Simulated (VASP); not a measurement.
# Ru (P6_3/mmc) in VASP: vibrations by perturbation theory with LDA

Aim: the vibrations by perturbation theory of Ru with LDA.

Program: VASP 6.6.1. These are calculated values, not measurements. Logs are shortened: lines on timing, memory, paths and dates and some standing lists are left out, and cuts for length are marked.

### Step 1. The cell of the first run

Symmetry: P6_3/mmc, No. 194, hexagonal system. The conventional cell has a = 2.676 Å, b = 2.676 Å, c = 4.226 Å, α = 90.00°, β = 90.00°, γ = 120.00°. Within 3.5 Å of Ru (site symmetry -6m2) lie 12 Ru at 2.62 to 2.68 Å.

### Step 2. Vibrations by perturbation theory, LDA

INCAR

```
SYSTEM = Ru
ALGO     = Fast           ! electronic algorithm
EDIFF    = 1E-8           ! SCF threshold, eV
ENCUT    = 520            ! plane-wave cutoff, eV
GGA      = CA             ! functional
IBRION   = 8              ! ionic algorithm
ISIF     = 2              ! what is computed and relaxed
ISMEAR   = -1             ! smearing method
LASPH    = .True.         ! aspherical terms in the spheres
LCHARG   = .True.         ! write CHGCAR
LREAL    = .False.        ! projectors in reciprocal space
LWAVE    = .False.        ! write WAVECAR
NELM     = 60             ! most SCF steps
NSW      = 1              ! ionic steps
PREC     = Accurate       ! precision mode
SIGMA    = 0.15           ! smearing width, eV
```

KPOINTS

```
k-points
0
Gamma
  15 15 8
  0 0 0
```

POSCAR

```
Ru
1.0
    2.6759834104      0.0000000000      0.0000000000
   -1.3379917052      2.3174696135      0.0000000000
    0.0000000000      0.0000000000      4.2262880472
Ru
2
Direct
    0.3333333333      0.6666666667      0.2500000000
    0.6666666667      0.3333333333      0.7500000000
```

Potentials or basis: VASP PAW LDA potentials, release 64 (Ru_pv).

Run with:

```sh
cat potpaw_LDA.64/Ru_pv/POTCAR > POTCAR
mpirun -np 1 vasp_std > vasp.out
```

OUTCAR:

```text
SYSTEM = Ru
   EDIFF = 1E-8
   ENCUT = 520
   GGA = CA
   IBRION = 8
   ISIF = 2
   ISMEAR = -1
   LASPH = .True.
   LREAL = .False.
   NELM = 60
   NSW = 1
   PREC = Accurate

 ion  position               nearest neighbor table
   1  0.333  0.667  0.250-   2 2.62   2 2.62   2 2.62   2 2.62   2 2.62   2 2.62
   2  0.667  0.333  0.750-   1 2.62   1 2.62   1 2.62   1 2.62   1 2.62   1 2.62

  LATTYP: Found a hexagonal cell.
 ALAT       =     2.6759834104
 C/A-ratio  =     1.5793401524

  Lattice vectors:

 A1 = (   2.6759834104,   0.0000000000,   0.0000000000)
 A2 = (  -1.3379917052,   2.3174696135,   0.0000000000)
 A3 = (   0.0000000000,   0.0000000000,   4.2262880472)

Analysis of symmetry for initial positions (statically):
=====================================================================
 Subroutine PRICEL returns:
 Original cell was already a primitive cell.

 Routine SETGRP: Setting up the symmetry group for a
 hexagonal supercell.

 Subroutine GETGRP returns: Found 24 space group operations
 (whereof 12 operations were pure point group operations)
 out of a pool of 24 trial point group operations.

The static configuration has the point symmetry D_3d.
 The point group associated with its full space group is D_6h.

Analysis of symmetry for dynamics (positions and initial velocities):
=====================================================================
 Subroutine PRICEL returns:
 Original cell was already a primitive cell.

 Routine SETGRP: Setting up the symmetry group for a
 hexagonal supercell.

 Subroutine GETGRP returns: Found 24 space group operations
 (whereof 12 operations were pure point group operations)
 out of a pool of 24 trial point group operations.

The dynamic configuration has the point symmetry D_3d.
 The point group associated with its full space group is D_6h.
[... 669 lines left out ...]
  Total        0.1441433      0.1441433      0.1597340     -0.0000000     -0.0000000     -0.0000000
  in kB        8.8114753      8.8114753      9.7645313     -0.0000000     -0.0000000     -0.0000000
  external PRESSURE =       9.1291606 kB  Pullay stress =       0.0000000 kB

 VOLUME and BASIS-vectors are now :
 -----------------------------------------------------------------------------
  energy-cutoff  :      520.00
  volume of cell :       26.21
      direct lattice vectors                 reciprocal lattice vectors
     2.675983410  0.000000000  0.000000000     0.373694394  0.215752559  0.000000000
    -1.337991705  2.317469614  0.000000000     0.000000000  0.431505118  0.000000000
     0.000000000  0.000000000  4.226288047     0.000000000  0.000000000  0.236614256

 POSITION                                       TOTAL-FORCE (eV/Angst)
 -----------------------------------------------------------------------------------
     -0.00000      1.54498      1.05657         0.000000     -0.000000      0.000000
      1.33799      0.77249      3.16972        -0.000000      0.000000      0.000000
 -----------------------------------------------------------------------------------
    total drift:                               -0.000000      0.000000     -0.000000

  FREE ENERGIE OF THE ION-ELECTRON SYSTEM (eV)
  ---------------------------------------------------
  free  energy   TOTEN  =       -21.4509555947 eV

  energy  without entropy=      -21.3370968713  energy(sigma->0) =      -21.39402623

[... ionic steps 2 to 3 ...]

--------------------------------------- Ionic step        4  -------------------------------------------

------------------------ aborting loop because EDIFF is reached ----------------------------------------

[... ionic steps 5 to 5 ...]

--------------------------------------- Ionic step        6  -------------------------------------------

 Free energy of the ion-electron system (eV)
  ---------------------------------------------------
  ---------------------------------------------------
  free energy    TOTEN  =        -0.73401843 eV

  energy without entropy =       -0.73401843

------------------------ aborting loop because EDIFF is reached ----------------------------------------

 INTERNAL STRAIN TENSOR  FOR ION    1  DIRECTION 3   (eV/Angst):
 -----------------------------------------------------------------------------
    -0.07837  0.00000  0.00000
     0.00000 -0.07837  0.00000
    -0.00000  0.00000  0.16281

 INTERNAL STRAIN TENSOR FOR ION    2 for displacements in x,y,z  (eV/Angst):
          X           Y           Z          XY          YZ          ZX
  --------------------------------------------------------------------------------
  x     0.00000     0.00000     0.00000     3.29997     0.00000     0.00000
  y     3.29997    -3.29997    -0.00000     0.00000     0.00000     0.00000
  z    -0.00000    -0.00000     0.00000     0.00000     0.00000     0.00000

 SECOND DERIVATIVES (NOT SYMMETRIZED)
 ------------------------------------
               1X          1Y          1Z          2X          2Y          2Z
  1X    -7.701210    0.000000    0.000000    7.701210    0.000000    0.000000
  1Y     0.000000   -7.701210    0.000000    0.000000    7.701210    0.000000
  1Z    -0.000000    0.000000  -13.863071    0.000000    0.000000   13.863071
  2X     7.701210    0.000000    0.000000   -7.701210    0.000000    0.000000
  2Y     0.000000    7.701210    0.000000    0.000000   -7.701210    0.000000
  2Z     0.000000    0.000000   13.863071   -0.000000    0.000000  -13.863071

 Eigenvectors and eigenvalues of the dynamical matrix
 ----------------------------------------------------

   1 f  =    8.188122 THz    51.447489 2PiTHz  273.126358 cm-1    33.863337 meV
             X         Y         Z           dx          dy          dz
     -0.000000  1.544980  1.056572    -0.000000    0.000000   -0.707107
      1.337992  0.772490  3.169716     0.000000    0.000000    0.707107
[... 21 lines left out ...]
   6 f  =    0.000000 THz     0.000000 2PiTHz    0.000000 cm-1     0.000000 meV
             X         Y         Z           dx          dy          dz
     -0.000000  1.544980  1.056572     0.000000    0.000000    0.707107
      1.337992  0.772490  3.169716    -0.000000    0.000000    0.707107

--------------------------------------------------------------------------------------------------------

 ELASTIC MODULI CONTR FROM IONIC RELAXATION (kBar)
 Direction    XX          YY          ZZ          XY          YZ          ZX
 --------------------------------------------------------------------------------
 XX         -86.4403     86.4403      0.0000     -0.0000     -0.0000      0.0000
 YY          86.4403    -86.4403     -0.0000      0.0000      0.0000      0.0000
 ZZ           0.0000     -0.0000     -0.0000      0.0000      0.0000      0.0000
 XY          -0.0000      0.0000      0.0000    -86.4403      0.0000      0.0000
 YZ          -0.0000      0.0000      0.0000      0.0000     -0.0000      0.0000
 ZX           0.0000      0.0000      0.0000      0.0000      0.0000      0.0000
 --------------------------------------------------------------------------------
```

Wall time 8.1 min (1 thread of AMD EPYC 9R45 (Zen 5), shared host); peak memory 0.53 GiB.

Results:

* Highest phonon frequency at Γ: 273 cm⁻¹

Phonon frequencies in cm⁻¹ (negative: imaginary):
```csv
q point,frequencies
"(0.000, 0.000, 0.000)",0 0 0 204 204 273
```

Checking the settings:

There is a warning in the output of the VASP run above:

```
Your highest band is occupied at some k-points! Unless you are
performing a calculation for an insulator or semiconductor, without
unoccupied bands, you have included TOO FEW BANDS!! Please increase
the parameter NBANDS in file INCAR to ensure that the highest band
is unoccupied at all k-points. It is always recommended to include
a few unoccupied bands to accelerate the convergence of
molecular-dynamics runs (even for insulators or semiconductors),
since the presence of unoccupied bands improves wavefunction
prediction and helps to suppress 'band-crossings'.
```

With 18 bands the highest one wasn't always empty. A run without an empty band can't tell whether further states should be occupied, and if they should, its results are off.

The run was repeated with this line in the INCAR, and nothing else changed:

```
NBANDS = 26
```

The warning no longer appears.

|  | first run | second run |
| --- | --- | --- |
| highest mode of the calculated cell (cm⁻¹) | 273 | 273 |

Here the values hardly move, which could only be known by checking.

Both runs used VASP 6.6.1, the later one in a build with local bug fixes. The second took 230 s on one core of an Intel Xeon 6975P-C, on a shared host.
